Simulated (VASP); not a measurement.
# HfZrSe3 (R-3m) in VASP: further runs

One composition, HfZrSe3, is run at these levels: PBE; tasks: relaxation of cell and atoms.

All numbers are computed with VASP 6.6.1; they aren't measurements. Logs are shortened: lines on timing, memory, paths and dates and some standing lists are left out, and cuts for length are marked.

### 1 Starting point

Symmetry: R-3m, No. 166, trigonal system. Conventional cell: a = 5.196 Å, b = 5.196 Å, c = 16.878 Å, α = 90.00°, β = 90.00°, γ = 120.00°. Zr (site symmetry -3m) has 6 Se at 2.60 Å as nearest neighbours. Around Hf (site symmetry -3m) lie 6 Se at 3.19 Å. Se (site symmetry 2/m) is surrounded by 2 Zr at 2.60 Å and 4 Se at 2.60 Å.

The cell was built by a generator and needn't be a form met in nature.

### 2 Relaxation of cell and atoms, PBE

INCAR reads:

```
SYSTEM = HfZrSe3
ALGO     = Fast           ! electronic algorithm
EDIFF    = 1E-4           ! SCF threshold, eV
EDIFFG   = -0.08          ! ionic threshold
ENCUT    = 520            ! plane-wave cutoff, eV
GGA      = PE             ! functional
IBRION   = 2              ! ionic algorithm
ISIF     = 3              ! what is computed and relaxed
ISMEAR   = 0              ! smearing method
KPAR     = 2            
LASPH    = .True.         ! aspherical terms in the spheres
LCHARG   = .False.        ! write CHGCAR
LREAL    = .False.        ! projectors in reciprocal space
LWAVE    = .False.        ! write WAVECAR
NELM     = 60             ! most SCF steps
NSW      = 24             ! ionic steps
PREC     = Normal         ! precision mode
SIGMA    = 0.15           ! smearing width, eV
```

KPOINTS reads:

```
k-points
0
Gamma
  3 3 3
  0 0 0
```

POSCAR reads:

```
HfZrSe3
1.0
    2.5977971400      1.4998388800      5.6258797400
   -2.5977971400      1.4998388800      5.6258797400
    0.0000000000     -2.9996777600      5.6258797400
Zr Hf Se
1 1 3
Direct
    0.5000000000      0.5000000000      0.5000000000
    0.0000000000      0.0000000000      0.0000000000
    0.0000000000      0.0000000000      0.5000000000
    0.5000000000      0.0000000000      0.0000000000
    0.0000000000      0.5000000000      0.0000000000
```

Potentials or basis: VASP PAW PBE potentials, release 64 (Zr_sv, Hf_pv, Se).

On the command line:

```
cat potpaw_PBE.64/Zr_sv/POTCAR potpaw_PBE.64/Hf_pv/POTCAR potpaw_PBE.64/Se/POTCAR > POTCAR
mpirun -np 2 vasp_std > vasp.out
```

OUTCAR:

```text
SYSTEM = HfZrSe3
   EDIFF = 1E-4
   EDIFFG = -0.08
   ENCUT = 520
   GGA = PE
   IBRION = 2
   ISIF = 3
   ISMEAR = 0
   LASPH = .True.
   LREAL = .False.
   NELM = 60
   NSW = 24
   PREC = Normal

 ion  position               nearest neighbor table
   1  0.500  0.500  0.500-   3 2.60   3 2.60   4 2.60   4 2.60   5 2.60   5 2.60
   2  0.000  0.000  0.000-   4 3.19   5 3.19   5 3.19   4 3.19   3 3.19   3 3.19
   3  0.000  0.000  0.500-   1 2.60   1 2.60   4 2.60   5 2.60   5 2.60   4 2.60   2 3.19   2 3.19

   4  0.500  0.000  0.000-   5 2.60   5 2.60   1 2.60   1 2.60   3 2.60   3 2.60   2 3.19   2 3.19

   5  0.000  0.500  0.000-   4 2.60   4 2.60   3 2.60   1 2.60   1 2.60   3 2.60   2 3.19   2 3.19

  LATTYP: Found a trigonal (rhomboedric) cell.
 ALAT       =     6.3756246357
 COS(alpha) =     0.6679564986

  Lattice vectors:

 A1 = (   2.5977971400,   1.4998388800,   5.6258797400)
 A2 = (  -2.5977971400,   1.4998388800,   5.6258797400)
 A3 = (   0.0000000000,  -2.9996777600,   5.6258797400)

Analysis of symmetry for initial positions (statically):
=====================================================================
 Subroutine PRICEL returns:
 Original cell was already a primitive cell.

 Routine SETGRP: Setting up the symmetry group for a
 trigonal (rhombohedral) supercell.

 Subroutine GETGRP returns: Found 12 space group operations
 (whereof 12 operations were pure point group operations)
 out of a pool of 12 trial point group operations.

The static configuration has the point symmetry D_3d.

Analysis of symmetry for dynamics (positions and initial velocities):
=====================================================================
 Subroutine PRICEL returns:
 Original cell was already a primitive cell.

 Routine SETGRP: Setting up the symmetry group for a
 trigonal (rhombohedral) supercell.

 Subroutine GETGRP returns: Found 12 space group operations
 (whereof 12 operations were pure point group operations)
 out of a pool of 12 trial point group operations.

The dynamic configuration has the point symmetry D_3d.

 Subroutine INISYM returns: Found 12 space group operations
 (whereof 12 operations are pure point group operations),
 and found     1 'primitive' translations

----------------------------------------------------------------------------------------

                                     Primitive cell

  volume of cell :     131.5199

  direct lattice vectors                    reciprocal lattice vectors
     2.597797140  1.499838880  5.625879740     0.192470764  0.111123047  0.059249993
    -2.597797140  1.499838880  5.625879740    -0.192470764  0.111123047  0.059249993
[... 72 lines left out ...]
   EDIFF  = 0.1E-03   stopping-criterion for ELM
   LREAL  =      F    real-space projection
   EDIFFG = -.8E-01   stopping-criterion for IOM
   NSW    =     24    number of steps for IOM
   IBRION =      2    ionic relax: 0-MD 1-quasi-New 2-CG
   NFREE  =      1    steps in history (QN), initial steepest desc. (CG)
   ISIF   =      3    stress and relaxation
   ISYM   =      2    0-nonsym 1-usesym 2-fastsym
   POTIM  = 0.5000    time-step for ionic-motion
   TEBEG  =    0.0;   TEEND  =   0.0 temperature during run
   PSTRESS=    0.0 pullay stress
   NELECT =      40.0000    total number of electrons
   NUPDOWN=      -1.0000    fix difference up-down
   EMIN   =  10.00;   EMAX   =-10.00  energy-range for DOS
   EFERMI =   0.00;   METHOD = LEGACY
   ISMEAR =     0;   SIGMA  =   0.15  broadening in eV -4-tet -1-fermi 0-gaus
   EFERMI_NEDOS =   21; number of points for ismear=-14 and -15
   IALGO  =     68    algorithm
   IMIX   =      4    mixing-type and parameters
     AMIX     =   0.40;   BMIX     =  1.00
     AMIX_MAG =   1.60;   BMIX_MAG =  1.00
  volume/ion in A,a.u.               =      26.30       177.51
  Fermi-wavevector in a.u.,A,eV,Ry     =   1.100942  2.080478 16.491249  1.212073
  Thomas-Fermi vector in A             =   2.237361
   LORBIT       =      0    0 simple, 1 ext, 2 COOP (PROOUT), +10 PAW based schemes
   GGA     = PE    functional components
   LHFCALC =     F    Hartree Fock is set to
   AEXX    =    0.0000 exact exchange contribution
   IVDW    =     0    specifies the selected vdW correction
   LEPSILON=     F    determine dielectric tensor
   LRPA    =     F    only Hartree local field effects (RPA)
 conjugate gradient relaxation of ions
 non-spin polarized calculation
 RMM-DIIS sequential band-by-band and
 Gauss-broadening in eV      SIGMA  =   0.15
  energy-cutoff  :      520.00
  volume of cell :      131.52
 maximum number of plane-waves:      3557
   NGX = 23   NGY = 23   NGZ = 23

--------------------------------------- Ionic step        1  -------------------------------------------

 number of electron      40.0000011 magnetization

 Free energy of the ion-electron system (eV)
  ---------------------------------------------------
  ext. energy  EPLUGINS =         0.00000000
  ---------------------------------------------------
  free energy    TOTEN  =       -25.07796238 eV

  energy without entropy =      -25.01342139  energy(sigma->0) =      -25.04569188

------------------------ aborting loop because EDIFF is reached ----------------------------------------

  FORCE on cell =-STRESS in cart. coord.  units (eV):
  Direction    XX          YY          ZZ          XY          YZ          ZX
  --------------------------------------------------------------------------------------
  -------------------------------------------------------------------------------------
  Total       18.7316290     18.7316291    -10.1571277      0.0000000      0.0000000     -0.0000000
  in kB      228.1889415    228.1889421   -123.7342574      0.0000000      0.0000000     -0.0000000
  external PRESSURE =     110.8812087 kB  Pullay stress =       0.0000000 kB
[... 439 lines left out ...]
     23       6.0458      0.00000
     24       7.4384      0.00000

[... ionic steps 4 to 12 ...]

--------------------------------------- Ionic step       13  -------------------------------------------

 number of electron      39.9999993 magnetization

------------------------ aborting loop because EDIFF is reached ----------------------------------------
[... 73 lines left out ...]
--------------------------------------- Ionic step       15  -------------------------------------------

 number of electron      39.9999992 magnetization

 Free energy of the ion-electron system (eV)
  ---------------------------------------------------
  ext. energy  EPLUGINS =         0.00000000
  ---------------------------------------------------
  free energy    TOTEN  =       -30.33945370 eV

  energy without entropy =      -30.23705796  energy(sigma->0) =      -30.28825583

 E-fermi :   4.9639     XC(G=0):  -9.6695

 val. band max:        4.9512837789   @ k =  -0.3333   0.3333   0.3333
 cond. band min:       4.9646080357   @ k =   0.3333  -0.0000   0.0000
 fundamental gap:      0.0133242568
 Fermi energy:         4.9639356680
[... 192 lines left out ...]
  FREE ENERGIE OF THE ION-ELECTRON SYSTEM (eV)
  ---------------------------------------------------
  free  energy   TOTEN  =       -30.3394536986 eV

  energy  without entropy=      -30.2370579557  energy(sigma->0) =      -30.28825583

 reached required accuracy - stopping structural energy minimisation
```

OSZICAR:

```text
N       E                     dE             d eps       ncg     rms          rms(c)
DAV:   1     0.295727658817E+03    0.29573E+03   -0.19975E+04   288   0.150E+03
DAV:   2    -0.167381072064E+00   -0.29590E+03   -0.29249E+03   344   0.359E+02
DAV:   3    -0.265208150649E+02   -0.26353E+02   -0.26235E+02   496   0.817E+01
[... 263 lines left out ...]
RMM:   3    -0.303389527615E+02    0.71081E-02   -0.34799E-02   354   0.979E-01    0.389E-01
RMM:   4    -0.303391218638E+02   -0.16910E-03   -0.10681E-02   384   0.422E-01    0.363E-01
RMM:   5    -0.303391898177E+02   -0.67954E-04   -0.37521E-03   357   0.240E-01    0.138E-01
RMM:   6    -0.303393678180E+02   -0.17800E-03   -0.19479E-03   286   0.139E-01    0.683E-02
RMM:   7    -0.303394536986E+02   -0.85881E-04   -0.96314E-04   220   0.738E-02
  15 F= -.30339454E+02 E0= -.30288256E+02  d E =-.223957E-02
```

CONTCAR:

```text
HfZrSe3
   1.00000000000000
     3.5358358471893538    2.0414157823544641    3.0050905221244442
    -3.5358358471893538    2.0414157823544641    3.0050905221244442
     0.0000000000000000   -4.0828315647089282    3.0050905221244442
  Zr              Hf              Se
     1     1     3
Direct
     0.5000000000000000    0.5000000000000000    0.5000000000000000
     1.0000000000000000    1.0000000000000000    0.0000000000000000
     1.0000000000000000    1.0000000000000000    0.5000000000000000
     0.5000000000000000    1.0000000000000000    1.0000000000000000
     0.0000000000000000    0.5000000000000000    0.0000000000000000

  0.00000000E+00  0.00000000E+00  0.00000000E+00
  0.00000000E+00  0.00000000E+00  0.00000000E+00
  0.00000000E+00  0.00000000E+00  0.00000000E+00
  0.00000000E+00  0.00000000E+00  0.00000000E+00
  0.00000000E+00  0.00000000E+00  0.00000000E+00
```

It took 2.8 min on 2 MPI ranks of Intel Xeon Platinum 8488C (Sapphire Rapids), shared host; peak memory 0.22 GiB.

Results:

| Item | Value |
| --- | --- |
| Free energy | -30.3395 eV |
| Relaxed volume | 26.03 Å³/atom |
| Relaxed cell | a = 5.070 Å, b = 5.070 Å, c = 5.070 Å, α = 88.45°, β = 88.45°, γ = 88.45° |
| Space group after relaxing (to 0.05 Å) | R-3m (No. 166) |
| Energy gained by relaxing | 1052.3 meV/atom |
| Ionic steps | 15 |
| Pressure after relaxing | 0.2 GPa |

Stress tensor (GPa, compression positive):
```
0.14 0.00 0.00
0.00 0.14 0.00
0.00 0.00 0.24
```

The path:
```
step  energy change (eV)  largest force (eV/Å)  pressure (GPa)  volume (Å³)
   1              0.0000                0.0000           11.09       131.52
   2             -2.0445                0.0000          -10.05       165.39
   3             -2.2472                0.0000           -7.06       154.91
   4             -3.8421                0.0000           -5.24       135.51
   5             -4.1860                0.0000           -2.53       128.41
   6             -4.2571                0.0000            9.11       113.88
   7             -4.3613                0.0000            1.89       121.40
   8             -4.4487                0.0000            3.87       119.05
   9             -4.7556                0.0000            2.08       123.56
  10             -5.1679                0.0000           -1.27       132.46
  11             -5.2371                0.0000           -0.87       131.66
  12             -5.2450                0.0000           -1.00       132.01
  13             -5.2558                0.0000            1.01       128.66
  14             -5.2593                0.0000            0.40       129.68
  15             -5.2615                0.0000            0.18       130.15
```

Final structure:
```xyz
5
Lattice="3.5358 2.0414 3.0051 -3.5358 2.0414 3.0051 0.0000 -4.0828 3.0051" Properties=species:S:1:pos:R:3 pbc="T T T"
Zr    0.0000    0.0000    4.5076
Hf    0.0000    4.0828    6.0102
Se    0.0000    2.0414    7.5127
Se   -1.7679   -1.0207    7.5127
Se   -1.7679    1.0207    1.5025
```

Caveat: the k mesh is coarse (spacing up to 0.48 Å⁻¹), so the values aren't converged; the bands computed are all filled at some k points, so no gap is given; the relaxation stopped at a loose force limit of 0.08 eV/Å, so its end isn't a converged minimum. Spin-orbit coupling is left out, which matters for the levels of Hf.

### 3 Relaxation of cell and atoms, PBE

This run uses another cell than the first one, of 23.11 Å³/atom, 0.878 times its volume.

INCAR is that of step 2.

KPOINTS reads:

```
k-points
0
Gamma
  4 4 2
  0 0 0
```

POSCAR reads:

```
HfZrSe3
1.0
    3.7200000000      0.0000000000      0.0000000000
   -1.8600000000      3.2216145000      0.0000000000
    0.0000000000      0.0000000000      9.6400000000
Zr Hf Se
1 1 3
Direct
    0.3333333300      0.6666666700      0.4900000000
    0.0000000000      0.0000000000      0.1600000000
    0.3333333300      0.6666666700      0.0000000000
    0.6666666700      0.3333333300      0.3200000000
    0.0000000000      0.0000000000      0.6600000000
```

Potentials or basis: VASP PAW PBE potentials, release 64 (Zr_sv, Hf_pv, Se).

On the command line:

```
cat potpaw_PBE.64/Zr_sv/POTCAR potpaw_PBE.64/Hf_pv/POTCAR potpaw_PBE.64/Se/POTCAR > POTCAR
mpirun -np 2 vasp_std > vasp.out
```

Run time: 55 s. Hardware: 2 MPI ranks of Intel Xeon Platinum 8488C (Sapphire Rapids), shared host; peak memory 0.18 GiB.

Results (log left out):

```yaml
Free_energy: -35.0449 eV
Relaxed_volume: 24.39 Å³/atom
Relaxed_cell: a = 3.844 Å, b = 3.844 Å, c = 9.529 Å, α = 90.00°, β = 90.00°, γ = 120.00°
Space_group_after_relaxing_to_0.05_Å: P3m1 (No. 156)
Energy_gained_by_relaxing: 29.1 meV/atom
Ionic_steps: 11
Pressure_after_relaxing: 0.2 GPa
Largest_force_after_relaxing: 0.047 eV/Å
Band_gap_on_the_k_mesh: none (metal or under the smearing width)
```

Forces on the atoms (eV/Å):
```
Zr   0.000  0.000 -0.037
Hf   0.000  0.000  0.034
Se   0.000  0.000  0.047
Se   0.000  0.000 -0.028
Se   0.000  0.000 -0.016
```

Stress tensor (GPa, compression positive):
```
0.13 0.00 0.00
0.00 0.13 0.00
0.00 0.00 0.48
```

The path:
```
step  energy change (eV)  largest force (eV/Å)  pressure (GPa)  volume (Å³)
   1              0.0000                0.6734            4.13       115.53
   2             -0.0740                0.7995           -3.19       125.76
   3             -0.1047                0.6861           -0.88       122.00
   4             -0.1392                0.1444            0.00       121.86
   5             -0.1394                0.1739            0.07       121.85
   6             -0.1427                0.1302            0.05       122.02
   7             -0.1433                0.1849           -0.23       122.50
   8             -0.1448                0.1283           -0.14       122.29
   9             -0.1447                0.1229           -0.15       122.25
  10             -0.1447                0.1158           -0.11       122.27
  11             -0.1457                0.0471            0.25       121.97
```

Final structure:
```yaml
crystal:
  lattice:
    - [3.84442, 0.00000, 0.00000]
    - [-1.92221, 3.32936, 0.00000]
    - [0.00000, 0.00000, 9.52916]
  atoms:
    - { symbol: Zr, position: [0.33333, 0.66667, 0.49296] }
    - { symbol: Hf, position: [0.00000, 0.00000, 0.15929] }
    - { symbol: Se, position: [0.33333, 0.66667, 0.00204] }
    - { symbol: Se, position: [0.66667, 0.33333, 0.32319] }
    - { symbol: Se, position: [0.00000, 0.00000, 0.65251] }
```

Levels at points of the mesh, in eV from the Fermi level:
```
           k point  band 17  band 18  band 19  band 20  band 21  band 22  band 23  band 24
(0.00, 0.00, 0.00)    -1.77    -1.67    -1.67    -0.42    -0.42    -0.29     0.82     0.82
(0.50, 0.00, 0.00)    -2.92    -2.80    -2.65    -1.39     0.50     1.53     1.71     1.89
(0.00, 0.00, 0.50)    -2.86    -1.74    -1.74    -0.41    -0.41    -0.16     0.80     0.80
(0.50, 0.00, 0.50)    -3.03    -2.74    -2.53    -1.18     0.27     1.53     1.74     1.84
```

Caveat: the k mesh is coarse (spacing up to 0.49 Å⁻¹), so the values aren't converged; this functional lacks dispersion, which binds the layers, so the pressure and a relaxed spacing across them are unreliable; the relaxation stopped at a loose force limit of 0.08 eV/Å, so its end isn't a converged minimum.

### 4 Relaxation of cell and atoms, PBE

This run uses another cell than the first one, of 23.09 Å³/atom, 0.878 times its volume.

INCAR is that of step 3.

KPOINTS reads:

```
k-points
0
Gamma
  4 4 4
  0 0 0
```

POSCAR reads:

```
HfZrSe3
1.0
    1.8600000000      1.0738715000      9.6333333300
   -1.8600000000      1.0738715000      9.6333333300
    0.0000000000     -2.1477430000      9.6333333300
Zr Hf Se
1 1 3
Direct
    0.5020000000      0.5020000000      0.5020000000
    0.6120000000      0.6120000000      0.6120000000
    0.0000000000      0.0000000000      0.0000000000
    0.2230000000      0.2230000000      0.2230000000
    0.7800000000      0.7800000000      0.7800000000
```

On the command line:

```
cat potpaw_PBE.64/Zr_sv/POTCAR potpaw_PBE.64/Hf_pv/POTCAR potpaw_PBE.64/Se/POTCAR > POTCAR
mpirun -np 2 vasp_std > vasp.out
```

Run time: 4.5 min. Hardware: 2 MPI ranks of Intel Xeon Platinum 8488C (Sapphire Rapids), shared host; peak memory 0.47 GiB.

Results (log left out):

| Quantity | Value |
| --- | --- |
| Free energy | -35.2590 eV |
| Relaxed volume | 24.82 Å³/atom |
| Relaxed cell | a = 9.698 Å, b = 9.698 Å, c = 9.698 Å, α = 23.18°, β = 23.18°, γ = 23.18° |
| Space group after relaxing (to 0.05 Å) | R3m (No. 160) |
| Energy gained by relaxing | 55.2 meV/atom |
| Ionic steps | 8 |
| Pressure after relaxing | 0.1 GPa |
| Largest force after relaxing | 0.048 eV/Å |
| Band gap on the k mesh | none (metal or under the smearing width) |

Forces on the atoms (eV/Å):
```
Zr   0.000  0.000  0.017
Hf   0.000  0.000 -0.023
Se   0.000  0.000 -0.014
Se   0.000  0.000 -0.029
Se   0.000  0.000  0.048
```

Stress tensor (GPa, compression positive):
```
0.02 0.00 0.00
0.00 0.02 0.00
0.00 0.00 0.25
```

The path:
| step | energy change (eV) | largest force (eV/Å) | pressure (GPa) | volume (Å³) |
| --- | --- | --- | --- | --- |
| 1 | 0.0000 | 1.3820 | 5.44 | 115.45 |
| 2 | -0.1462 | 0.8722 | -3.90 | 129.02 |
| 3 | -0.1993 | 0.7365 | -1.15 | 124.07 |
| 4 | -0.2543 | 0.3236 | 0.30 | 123.27 |
| 5 | -0.2547 | 0.3856 | 0.43 | 123.20 |
| 6 | -0.2719 | 0.2410 | 0.04 | 124.08 |
| 7 | -0.2745 | 0.1491 | -0.17 | 124.58 |
| 8 | -0.2758 | 0.0483 | 0.10 | 124.09 |

Final structure:
```
Zr Hf Se
1.0
     1.94866    1.12506    9.43349
    -1.94866    1.12506    9.43349
     0.00000   -2.25011    9.43349
Zr Hf Se
1 1 3
Direct
  0.50030 0.50030 0.50030
  0.61344 0.61344 0.61344
  0.99753 0.99753 0.99753
  0.22446 0.22446 0.22446
  0.78127 0.78127 0.78127
```

Levels at points of the mesh, in eV from the Fermi level:
```tsv
k point	band 18	band 19	band 20	band 21	band 22	band 23
(0.00, 0.00, 0.00)	-1.58	-1.50	-0.56	-0.11	-0.11	0.96
(0.50, 0.00, 0.00)	-2.86	-2.43	-1.03	0.58	1.65	1.68
(0.50, 0.50, 0.00)	-2.83	-2.53	-0.96	0.55	1.66	1.68
(0.50, 0.50, 0.50)	-1.65	-1.65	-0.37	-0.12	-0.12	1.00
```

Caveat: the k mesh is coarse (spacing up to 0.49 Å⁻¹), so the values aren't converged; the relaxation stopped at a loose force limit of 0.08 eV/Å, so its end isn't a converged minimum. The run has no spin-orbit coupling, so splittings on Hf are missing.

[end of part 1 of 2]

Follow-up:

The output of one of the VASP runs behind these results (HfZrSe3, PBE, 3×3×3 mesh) holds a warning:

```
Your highest band is occupied at some k-points! Unless you are
performing a calculation for an insulator or semiconductor, without
unoccupied bands, you have included TOO FEW BANDS!! Please increase
the parameter NBANDS in file INCAR to ensure that the highest band
is unoccupied at all k-points. It is always recommended to include
a few unoccupied bands to accelerate the convergence of
molecular-dynamics runs (even for insulators or semiconductors),
since the presence of unoccupied bands improves wavefunction
prediction and helps to suppress 'band-crossings'.
```

With 24 bands the highest one wasn't always empty. A run without an empty band can't tell whether further states should be occupied, and if they should, its results are off.

The run was repeated with this line in the INCAR, all else as before:

```
NBANDS = 34
```

The warning no longer appears.

|  | first run | second run |
| --- | --- | --- |
| energy per atom, σ → 0 (eV) | -6.0577 | -6.0742 |
| relaxed length of the first cell vector (Å) | 5.070 | 5.071 |

With the change the energy per atom falls by 0.0165 eV. As far as this setting goes, the second run's values are the better ones. But the second run ends far from its input cell, whose plane waves it kept, so it should be relaxed again from there. The other settings and the input cell are as before, and weren't tested.

Both runs used VASP 6.6.1, the later one in a build with local bug fixes that don't change this comparison. The second took 201 s on one core of an Intel Xeon 6975P-C, on a shared host.
